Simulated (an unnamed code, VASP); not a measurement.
# W2C in two plane-wave programs, part 2 of 2

One calculation is typed for both programs; each brings its own data sets. How far apart do they land? The cell is taken from a series of runs on this material, whose earlier steps may have relaxed, scaled, displaced or heated it; both programs get it as it stands.

VASP 6.6.1 and the unnamed code.

So far: Set-up; the unnamed code: zone-centre phonons, PBE.

## Step 3: VASP: zone-centre phonons, PBE

Level of this step: PBE; plane waves and PAW (C, W) (VASP).

The same cell, functional, mesh and smearing now go to VASP, with its own data sets.

Lines of VASP's logs that name or quote its potential files are left out.

INCAR

```
SYSTEM = W2C
PREC = Accurate
ENCUT = 600
EDIFF = 1E-08
NELM = 120
ISMEAR = 1
SIGMA = 0.2
LREAL = .FALSE.
ALGO = Normal
GGA = PE
NBANDS = 14
LASPH = .TRUE.
LORBIT = 11
LWAVE = .FALSE.
LCHARG = .FALSE.
ISIF = 2
LDIPOL = .TRUE.
IDIPOL = 3
DIPOL = 0.5 0.5 0.35
LVHAR = .TRUE.
IBRION = 8
GGA_COMPAT = .FALSE.
NELMDL = -8
KPAR = 2
```

POSCAR

```
W2C
1.0
    2.8739283236      0.0000000000      0.0000000000
   -1.4369641618      2.4888949369      0.0000000000
    0.0000000000      0.0000000000     28.6000000000
C W
1 2
Direct
    0.0000000000      0.0000000000      0.3496503497
    0.3333333333      0.6666666667      0.3959656560
    0.6666666667      0.3333333333      0.3033350434
```

KPOINTS

```
Automatic mesh
0
Gamma
18 18 1
0 0 0
```

The projector-augmented-wave data sets are C and W (PBE family, release 64).

Command:

```console
mpirun -np 2 vasp_std
```

Numbers of over 12 decimals in the logs are rounded to 6 here.

The program printed:

```text
[banner, memory and clock lines left out]
running    2 mpi-ranks, on    1 nodes
 distrk:  each k-point on    1 cores,    2 groups
 distr:  one band on    1 cores,    1 groups

 POSCAR found type information on POSCAR C W
 POSCAR found :  2 types and       3 ions
 LDA part: xc-table for (Slater+PW92), standard interpolation
 POSCAR, INCAR and KPOINTS ok, starting setup
 FFT: planning ... GRIDC
 FFT: planning ... GRID_SOFT
 FFT: planning ... GRID
 WAVECAR not read
 entering main loop
       N       E                     dE             d eps       ncg     rms          rms(c)
DAV:   1     0.108383303986E+03    0.10838E+03   -0.55646E+03  1036   0.917E+02
DAV:   2    -0.219387605963E+02   -0.13032E+03   -0.12284E+03  1776   0.179E+02
DAV:   3    -0.362712183001E+02   -0.14332E+02   -0.13854E+02  1452   0.700E+01
DAV:   4    -0.367590736050E+02   -0.48786E+00   -0.48179E+00  1490   0.153E+01
DAV:   5    -0.367742850181E+02   -0.15211E-01   -0.15197E-01  1474   0.232E+00
DAV:   6    -0.367749622960E+02   -0.67728E-03   -0.67715E-03  1630   0.438E-01
DAV:   7    -0.367749744838E+02   -0.12188E-04   -0.12188E-04  1504   0.498E-02
DAV:   8    -0.367749747539E+02   -0.27008E-06   -0.27007E-06  1622   0.600E-03    0.366E+01
DAV:   9    -0.324544004441E+02    0.43206E+01   -0.19458E+01  1350   0.264E+01    0.130E+01
DAV:  10    -0.321877362202E+02    0.26666E+00   -0.19172E+00  1132   0.999E+00    0.659E+00
DAV:  11    -0.321426829303E+02    0.45053E-01   -0.23045E-01  1414   0.361E+00    0.839E-01
DAV:  12    -0.321345951235E+02    0.80878E-02   -0.31658E-02  1444   0.108E+00    0.255E-01
DAV:  13    -0.321336055494E+02    0.98957E-03   -0.46322E-03  1448   0.473E-01    0.105E-01
DAV:  14    -0.321335018703E+02    0.10368E-03   -0.18158E-04  1538   0.105E-01    0.581E-02
[...]
DAV:  21    -0.321337898953E+02   -0.11585E-04   -0.82121E-07  1336   0.284E-03    0.103E-03
DAV:  22    -0.321337967457E+02   -0.68504E-05   -0.20598E-07  1272   0.112E-03    0.568E-04
DAV:  23    -0.321338001839E+02   -0.34383E-05   -0.10154E-07  1184   0.764E-04    0.207E-04
DAV:  24    -0.321338016353E+02   -0.14513E-05   -0.42413E-08  1194   0.538E-04    0.125E-04
DAV:  25    -0.321338017897E+02   -0.15441E-06   -0.19561E-09  1112   0.202E-04    0.888E-05
DAV:  26    -0.321338019503E+02   -0.16057E-06   -0.30177E-09   966   0.167E-04    0.178E-05
DAV:  27    -0.321338019907E+02   -0.40453E-07   -0.89820E-10   992   0.830E-05    0.174E-05
DAV:  28    -0.321338019953E+02   -0.45482E-08   -0.91038E-11   890   0.353E-05
   1 F= -.32133802E+02 E0= -.32133742E+02  d E =-.181151E-03
 Linear response reoptimize wavefunctions to high precision
DAV:   1    -0.321338019987E+02   -0.34750E-08   -0.54602E-11   932   0.244E-05
DAV:   2    -0.321338019987E+02   -0.18190E-11    0.12589E-11   860   0.105E-05
 Linear response DOF=           4
 Linear response progress:
  Degree of freedom:   1/  4
       N       E                     dE             d eps       ncg     rms          rms(c)
RMM:   1    -0.119536446366E+00   -0.11954E+00    0.67767E-02  6253   0.203E+00
RMM:   2    -0.117879792258E+00    0.16567E-02   -0.44630E-03  4107   0.529E-01    0.262E-01
RMM:   3    -0.118162359497E+00   -0.28257E-03   -0.87515E-04  4007   0.182E-01    0.140E-01
RMM:   4    -0.119250327566E+00   -0.10880E-02   -0.78215E-04  3911   0.159E-01    0.237E-02
RMM:   5    -0.119086283739E+00    0.16404E-03   -0.37595E-05  4202   0.415E-02    0.222E-03
RMM:   6    -0.119108018747E+00   -0.21735E-04   -0.28110E-06  4562   0.831E-03    0.126E-03
RMM:   7    -0.119093053162E+00    0.14966E-04   -0.20414E-07  4273   0.300E-03    0.427E-04
RMM:   8    -0.119099033323E+00   -0.59802E-05   -0.27815E-08  4384   0.109E-03    0.134E-04
RMM:   9    -0.119097937522E+00    0.10958E-05   -0.88399E-09  4570   0.353E-04    0.158E-05
RMM:  10    -0.119097946416E+00   -0.88942E-08   -0.13265E-09  4824   0.918E-05    0.856E-06
 first order change of Fermi-energy   0.93039E-03
 force on displaced ion       1 direction 1 : -14.898   0.000   0.000
 Linear response progress:
  Degree of freedom:   2/  4
       N       E                     dE             d eps       ncg     rms          rms(c)
RMM:   1    -0.152064531081E+00   -0.15206E+00    0.37427E-02  2678   0.224E+00
RMM:   2    -0.150129385527E+00    0.19351E-02   -0.57975E-03  1665   0.582E-01    0.689E-01
RMM:   3    -0.171396903840E+00   -0.21268E-01   -0.44302E-02  2085   0.841E-01    0.659E-01
RMM:   4    -0.144611496043E+00    0.26785E-01   -0.28045E-02  1989   0.710E-01    0.437E-01
RMM:   5    -0.143512918592E+00    0.10986E-02   -0.13243E-03  1550   0.186E-01    0.108E-01
RMM:   6    -0.143115875343E+00    0.39704E-03   -0.37913E-04  1704   0.982E-02    0.663E-03
RMM:   7    -0.143103087720E+00    0.12788E-04   -0.93525E-06  1733   0.158E-02    0.436E-03
RMM:   8    -0.143089701824E+00    0.13386E-04   -0.37241E-06  1679   0.810E-03    0.172E-03
RMM:   9    -0.143098786999E+00   -0.90852E-05   -0.45946E-07  1826   0.212E-03    0.132E-03
RMM:  10    -0.143120089499E+00   -0.21302E-04   -0.20350E-06  1735   0.362E-03    0.731E-04
RMM:  11    -0.143121401193E+00   -0.13117E-05   -0.68801E-07  1817   0.107E-03    0.297E-04
RMM:  12    -0.143117771114E+00    0.36301E-05   -0.10148E-06  1890   0.164E-03    0.311E-04
RMM:  13    -0.143116745014E+00    0.10261E-05    0.11237E-07  1799   0.587E-04    0.123E-04
RMM:  14    -0.143115854592E+00    0.89042E-06    0.23831E-07  1904   0.498E-04    0.598E-05
RMM:  15    -0.143114993378E+00    0.86121E-06    0.11390E-07  1834   0.242E-04    0.207E-05
RMM:  16    -0.143114698472E+00    0.29491E-06    0.59553E-08  1846   0.126E-04    0.123E-05
RMM:  17    -0.143114720799E+00   -0.22327E-07    0.35536E-08  1878   0.592E-05    0.727E-06
RMM:  18    -0.143114857343E+00   -0.13654E-06   -0.36979E-09  1807   0.349E-05    0.107E-05
RMM:  19    -0.143115026129E+00   -0.16879E-06   -0.10464E-08  1842   0.235E-05    0.616E-06
RMM:  20    -0.143115281382E+00   -0.25525E-06   -0.30732E-09  1764   0.191E-05    0.234E-06
RMM:  21    -0.143115332468E+00   -0.51086E-07   -0.89762E-09  1792   0.693E-06    0.124E-06
RMM:  22    -0.143115366702E+00   -0.34234E-07    0.27347E-10  1593   0.547E-06    0.253E-07
RMM:  23    -0.143115367989E+00   -0.12869E-08   -0.73607E-10  1325   0.350E-06    0.137E-07
 first order change of Fermi-energy  -0.28231E-01
 force on displaced ion       1 direction 3 :   0.000   0.000 -18.388
 Linear response progress:
  Degree of freedom:   3/  4
       N       E                     dE             d eps       ncg     rms          rms(c)
RMM:   1    -0.110428669439E+00   -0.11043E+00   -0.98623E-02  8078   0.195E+00
RMM:   2    -0.108260681748E+00    0.21680E-02   -0.32920E-03  7051   0.366E-01    0.199E-01
RMM:   3    -0.107231609464E+00    0.10291E-02   -0.52526E-04  7377   0.131E-01    0.119E-01
RMM:   4    -0.106661617841E+00    0.56999E-03   -0.59276E-04  7314   0.146E-01    0.192E-02
RMM:   5    -0.106680175541E+00   -0.18558E-04   -0.12332E-05  8166   0.195E-02    0.315E-03
RMM:   6    -0.106681391673E+00   -0.12161E-05   -0.96185E-07  7987   0.449E-03    0.137E-03
RMM:   7    -0.106680962226E+00    0.42945E-06   -0.13438E-07  8226   0.175E-03    0.766E-04
RMM:   8    -0.106679143688E+00    0.18185E-05   -0.69505E-09  7943   0.797E-04    0.182E-04
RMM:   9    -0.106678423428E+00    0.72026E-06    0.61866E-08  8468   0.278E-04    0.485E-05
RMM:  10    -0.106678373762E+00    0.49665E-07   -0.15829E-08  8190   0.111E-04    0.125E-05
RMM:  11    -0.106678401224E+00   -0.27462E-07   -0.13604E-09  8790   0.324E-05    0.624E-06
RMM:  12    -0.106678419630E+00   -0.18405E-07   -0.41737E-10  7900   0.152E-05    0.139E-06
RMM:  13    -0.106678423533E+00   -0.39038E-08   -0.32277E-09  8384   0.679E-06    0.454E-07
 first order change of Fermi-energy   0.33456E-03
 force on displaced ion       2 direction 1 :  -6.830   0.002   0.000
 Linear response progress:
  Degree of freedom:   4/  4
       N       E                     dE             d eps       ncg     rms          rms(c)
RMM:   1    -0.178261664510E+00   -0.17826E+00    0.15330E-02  2740   0.265E+00
RMM:   2    -0.170920608856E+00    0.73411E-02   -0.12116E-02  1646   0.915E-01    0.674E-01
RMM:   3    -0.248862916115E+00   -0.77942E-01   -0.14098E-01  2167   0.151E+00    0.135E+00
RMM:   4    -0.148281778021E+00    0.10058E+00   -0.50751E-02  1902   0.966E-01    0.296E-01
RMM:   5    -0.148469381685E+00   -0.18760E-03   -0.21817E-03  1792   0.227E-01    0.861E-02
RMM:   6    -0.148688907815E+00   -0.21953E-03   -0.99134E-05  1678   0.587E-02    0.169E-02
RMM:   7    -0.148753849561E+00   -0.64942E-04   -0.91763E-06  1769   0.182E-02    0.686E-03
RMM:   8    -0.148803621391E+00   -0.49772E-04   -0.36148E-06  1768   0.839E-03    0.385E-03
RMM:   9    -0.148832931877E+00   -0.29310E-04   -0.14042E-06  1784   0.421E-03    0.177E-03
RMM:  10    -0.148866869418E+00   -0.33938E-04   -0.13184E-06  1802   0.332E-03    0.774E-04
RMM:  11    -0.148874915758E+00   -0.80463E-05   -0.11275E-06  1921   0.205E-03    0.488E-04
RMM:  12    -0.148882921292E+00   -0.80055E-05   -0.79193E-07  1888   0.172E-03    0.246E-04
RMM:  13    -0.148878394800E+00    0.45265E-05   -0.15498E-07  1950   0.109E-03    0.122E-04
RMM:  14    -0.148876033960E+00    0.23608E-05    0.69003E-08  1885   0.514E-04    0.660E-05
RMM:  15    -0.148874557260E+00    0.14767E-05    0.12772E-08  1889   0.352E-04    0.376E-05
RMM:  16    -0.148873992910E+00    0.56435E-06    0.43454E-08  1851   0.163E-04    0.206E-05
RMM:  17    -0.148874123644E+00   -0.13073E-06    0.52449E-08  1865   0.514E-05    0.110E-05
RMM:  18    -0.148874430250E+00   -0.30661E-06    0.12361E-08  1797   0.487E-05    0.948E-06
RMM:  19    -0.148874703685E+00   -0.27343E-06    0.91507E-09  1848   0.281E-05    0.789E-06
RMM:  20    -0.148875132517E+00   -0.42883E-06   -0.61679E-09  1776   0.218E-05    0.379E-06
RMM:  21    -0.148875345329E+00   -0.21281E-06   -0.33579E-09  1826   0.121E-05    0.132E-06
RMM:  22    -0.148875415576E+00   -0.70248E-07   -0.13912E-09  1694   0.745E-06    0.128E-06
RMM:  23    -0.148875430509E+00   -0.14932E-07   -0.23498E-10  1584   0.501E-06    0.299E-07
RMM:  24    -0.148875426034E+00    0.44743E-08   -0.11961E-10  1015   0.394E-06    0.133E-07
 first order change of Fermi-energy   0.47857E+00
 force on displaced ion       2 direction 3 :  -0.000  -0.000 -17.458
 Linear response finished
```

From OUTCAR (step 3):

```text
ion  position               nearest neighbor table
   1  0.000  0.000  0.350-   2 2.12   3 2.12   3 2.12   2 2.12   3 2.12   2 2.12
   2  0.333  0.667  0.396-   1 2.12   1 2.12   1 2.12   3 3.13   3 3.13   3 3.13
   3  0.667  0.333  0.303-   1 2.12   1 2.12   1 2.12   2 3.13   2 3.13   2 3.13

  LATTYP: Found a hexagonal cell.
 ALAT       =     2.8739283236
 C/A-ratio  =     9.9515355916

 Subroutine GETGRP returns: Found 12 space group operations
 (whereof  6 operations were pure point group operations)

The static configuration has the point symmetry C_3v.
 The point group associated with its full space group is D_3d.

 Found     37 irreducible k-points:

   k-points           NKPTS =     37   k-points in BZ     NKDIM =     37   number of bands    NBANDS=     14

   dimension x,y,z NGX =    24 NGY =   24 NGZ =  240
   dimension x,y,z NGXF=    48 NGYF=   48 NGZF=  480

   ENCUT  =  600.0 eV  44.10 Ry    6.64 a.u.   5.74  5.74 57.12*2*pi/ulx,y,z

   NELECT =      16.0000    total number of electrons

 k-points in reciprocal lattice and weights: Automatic mesh
   0.00000000  0.00000000  0.00000000       0.003
   0.05555556 -0.00000000  0.00000000       0.019
   0.11111111 -0.00000000  0.00000000       0.019
   0.16666667 -0.00000000  0.00000000       0.019
   0.22222222 -0.00000000  0.00000000       0.019
   0.27777778  0.00000000  0.00000000       0.019
   0.33333333 -0.00000000  0.00000000       0.019
   0.38888889  0.00000000  0.00000000       0.019
   0.44444444 -0.00000000  0.00000000       0.019
[...]
0.33333333  0.27777778  0.00000000       0.037
   0.33333333  0.33333333  0.00000000       0.006

 dipolmoment           0.000000      0.000000     -0.000000 electrons x Angstroem

 average (electrostatic) potential at core
       1 -58.2301       2 -48.6608       3 -48.6608

  Total       -0.2935218     -0.2935218     -0.0812173      0.0000000      0.0000000     -0.0000000
  in kB       -2.2988062     -2.2988062     -0.6360785      0.0000000      0.0000000     -0.0000000
  external PRESSURE =      -1.7445636 kB  Pullay stress =       0.0000000 kB

  energy-cutoff  :      600.00
  volume of cell :      204.57
      direct lattice vectors                 reciprocal lattice vectors
     2.873928324  0.000000000  0.000000000     0.347955790  0.200892369  0.000000000
    -1.436964162  2.488894937  0.000000000     0.000000000  0.401784738  0.000000000
     0.000000000  0.000000000 28.600000000     0.000000000  0.000000000  0.034965035

 POSITION                                       TOTAL-FORCE (eV/Angst)
 -----------------------------------------------------------------------------------
      0.00000      0.00000     10.00000         0.000000      0.000000     -0.000000
     -0.00000      1.65926     11.32462        -0.000000     -0.000000     -0.021577
      1.43696      0.82963      8.67538        -0.000000      0.000000      0.021577
 -----------------------------------------------------------------------------------
    total drift:                                0.000000      0.000000     -0.000005

 Eigenvectors and eigenvalues of the dynamical matrix
 ----------------------------------------------------

   1 f  =   19.999702 THz   125.661836 2PiTHz  667.118264 cm-1    82.712086 meV
             X         Y         Z           dx          dy          dz
      0.000000  0.000000 10.000000     0.000000    0.000000    0.967365
     -0.000000  1.659263 11.324618    -0.000000   -0.000000   -0.179170
      1.436964  0.829632  8.675382    -0.000000   -0.000000   -0.179170

   2 f  =   17.692989 THz   111.168331 2PiTHz  590.174599 cm-1    73.172292 meV
             X         Y         Z           dx          dy          dz
      0.000000  0.000000 10.000000    -0.000010    0.984064   -0.000000
     -0.000000  1.659263 11.324618     0.000001   -0.125733    0.000000
      1.436964  0.829632  8.675382     0.000001   -0.125733    0.000000

   3 f  =   17.692989 THz   111.168331 2PiTHz  590.174599 cm-1    73.172292 meV
             X         Y         Z           dx          dy          dz
      0.000000  0.000000 10.000000     0.984064    0.000010   -0.000000
     -0.000000  1.659263 11.324618    -0.125733   -0.000001   -0.000000
      1.436964  0.829632  8.675382    -0.125733   -0.000001    0.000000

   4 f  =    4.794331 THz    30.123668 2PiTHz  159.921658 cm-1    19.827750 meV
             X         Y         Z           dx          dy          dz
      0.000000  0.000000 10.000000    -0.000000   -0.000000    0.000000
     -0.000000  1.659263 11.324618     0.000000    0.000000   -0.707107
      1.436964  0.829632  8.675382    -0.000000   -0.000000    0.707107

   5 f  =    2.874155 THz    18.058848 2PiTHz   95.871488 cm-1    11.886544 meV
             X         Y         Z           dx          dy          dz
      0.000000  0.000000 10.000000     0.000000    0.000000    0.000000
     -0.000000  1.659263 11.324618    -0.000316   -0.707107   -0.000000
      1.436964  0.829632  8.675382     0.000316    0.707107    0.000000

   6 f  =    2.874155 THz    18.058848 2PiTHz   95.871488 cm-1    11.886544 meV
             X         Y         Z           dx          dy          dz
      0.000000  0.000000 10.000000    -0.000000   -0.000000    0.000000
     -0.000000  1.659263 11.324618    -0.707107    0.000316    0.000000
      1.436964  0.829632  8.675382     0.707107   -0.000316    0.000000

   7 f/i=    0.000716 THz     0.004499 2PiTHz    0.023884 cm-1     0.002961 meV
             X         Y         Z           dx          dy          dz
      0.000000  0.000000 10.000000    -0.048231    0.171148   -0.000000
     -0.000000  1.659263 11.324618    -0.188741    0.669752   -0.000000
      1.436964  0.829632  8.675382    -0.188741    0.669752   -0.000000

   8 f/i=    0.000716 THz     0.004499 2PiTHz    0.023884 cm-1     0.002961 meV
             X         Y         Z           dx          dy          dz
      0.000000  0.000000 10.000000     0.171148    0.048231    0.000000
     -0.000000  1.659263 11.324618     0.669752    0.188741    0.000000
      1.436964  0.829632  8.675382     0.669752    0.188741    0.000000

   9 f/i=    1.550533 THz     9.742285 2PiTHz   51.720209 cm-1     6.412486 meV
             X         Y         Z           dx          dy          dz
      0.000000  0.000000 10.000000     0.000000    0.000000   -0.253385
     -0.000000  1.659263 11.324618     0.000000    0.000000   -0.684031
      1.436964  0.829632  8.675382     0.000000    0.000000   -0.684031

 ELASTIC MODULI CONTR FROM IONIC RELAXATION (kBar)
 Direction    XX          YY          ZZ          XY          YZ          ZX
 --------------------------------------------------------------------------------
 XX        -416.3706   -239.4237   -394.4530     -0.0000     84.3235      0.0000
 YY        -239.4237   -416.3706   -394.4530      0.0000    -84.3235     -0.0000
 ZZ        -394.4530   -394.4530   -474.5181     -0.0000     -0.0000      0.0000
 XY          -0.0000      0.0000     -0.0000    -88.4734      0.0000     99.9600
 YZ          84.3235    -84.3235     -0.0000      0.0000    -80.3683     -0.0000
 ZX           0.0000     -0.0000      0.0000     99.9600     -0.0000   -112.9379
 --------------------------------------------------------------------------------

 vacuum level on the upper side and lower side of the slab         2.490         2.490
```

Energies printed during the response cycles are not total energies of the cell. The data set W keeps the semicore shell frozen, which is cheaper and a little less accurate.

## Step 4: Differences

Known differences besides the potentials themselves: the unnamed code cuts the interaction across the vacuum, VASP repeats the sheet with a dipole correction (LDIPOL); the data sets hold 32 valence electrons in the unnamed code (on its PAW soft_1 files) and 16 in VASP; the cutoff is 420 eV in the unnamed code and 600 eV in VASP. Total energies have different zeros and are not compared.

Compared:

```
                              quantity  unnamed  VASP  difference
frequency 1 of the sorted lists (cm⁻¹)     0.0  -51.7       +51.7
```

That frequency is where the two lists differ most. Here are all the zone-centre modes by rising frequency (cm⁻¹; imaginary ones negative). Three are rigid translations and should lie at zero:

```
program                                                    modes
 unnamed   0.0, 0.0, 0.0, 93.6, 93.6, 157.3, 579.3, 579.3, 713.2
   VASP  -51.7, 0.0, 0.0, 95.9, 95.9, 159.9, 590.2, 590.2, 667.1
```

Not compared: the zone-centre modes one by one (VASP has an acoustic mode far from zero). Where the cell holds vacuum, a pressure given here is an average over it and none of the material.

## Step 5: What came out

| Property | Result |
| --- | --- |
| difference in frequency 1 of the sorted lists (zone-centre phonons, PBE) | 52 cm⁻¹ |

In words: The difference in frequency 1 of the sorted lists is 52 cm⁻¹ (zone-centre phonons, PBE). The data sets hold unlike numbers of valence electrons (32 in the unnamed code and 16 in VASP), so part of the differences may come from the potentials. What causes the difference of the zone-centre phonons, PBE pair stays open here. How closely two codes agree says nothing of how well the functional describes the real material.

## Rerun: the dipole correction in a response run

The input of VASP's phonon run in step 3 combines linear response (IBRION = 8) with the dipole correction (LDIPOL). VASP doesn't warn of that, but in this version the combination can spoil the modes that move atoms along the normal. The modes show it: a free slab can be moved in any direction at no cost, so three of them must be zero, yet only two lie within 10 cm⁻¹ of zero.

The rerun leaves the dipole correction out. Changes to INCAR:

```diff
-LDIPOL = .TRUE.
-IDIPOL = 3
-DIPOL = 0.5 0.5 0.35
-LVHAR = .TRUE.
-KPAR = 2
+KPAR = 4
```

KPAR shares the k points among the ranks. Before and after:

| run | LDIPOL |
| --- | --- |
| first run | on |
| rerun | off |
| finite displacements | on |

The modes in cm⁻¹, with imaginary ones negative and each column sorted, so that a row need not be the same vibration throughout:

| no. | first run | rerun | finite displacements | unnamed code, unchanged |
| --- | --- | --- | --- | --- |
| 1 | -51.7 | -0.1 | 0.0 | 0.0 |
| 2 | 0.0 | 0.0 | 0.0 | 0.0 |
| 3 | 0.0 | 0.0 | 0.0 | 0.0 |
| 4 | 95.9 | 95.9 | 95.8 | 93.6 |
| 5 | 95.9 | 95.9 | 95.8 | 93.6 |
| 6 | 159.9 | 159.9 | 159.9 | 157.3 |
| 7 | 590.2 | 590.2 | 590.1 | 579.3 |
| 8 | 590.2 | 590.2 | 590.1 | 579.3 |
| 9 | 667.1 | 726.8 | 726.8 | 713.2 |

Finite displacements (IBRION = 6) are an independent check, and do work with the dipole correction. Row by row, the rerun and that check differ by at most 0.1 cm⁻¹. The first run was on 2 MPI ranks of Intel Xeon Platinum 8488C (Sapphire Rapids), shared host. The new runs used another build of VASP 6.6.1, on 4 MPI ranks of AMD EPYC (Zen 4) in a virtual machine, shared host.

Row by row, the first run and the rerun differ most at no. 1 (-51.7 against -0.1 cm⁻¹) and no. 9 (667.1 against 726.8 cm⁻¹). Row by row, the rerun and the unnamed code differ by at most 13.7 cm⁻¹. These values supersede the first ones. Other numbers and conclusions above still rest on the first settings, and may be off too.

[Lines on the potential files, build, host, timing and source positions are cut from VASP's logs without a mark.]

[Logs are printed without paths, hosts, clocks, repeated set-up lines and the standing remarks that a program may print on its own settings, such as how far it seeks lower states.]

[Hosts, paths, dates, database ids (printed as entryN), source tags and the programs' standing remarks are cut or masked in the printed files.]

[VASP runs that did not converge can be left out without a line of their own.]
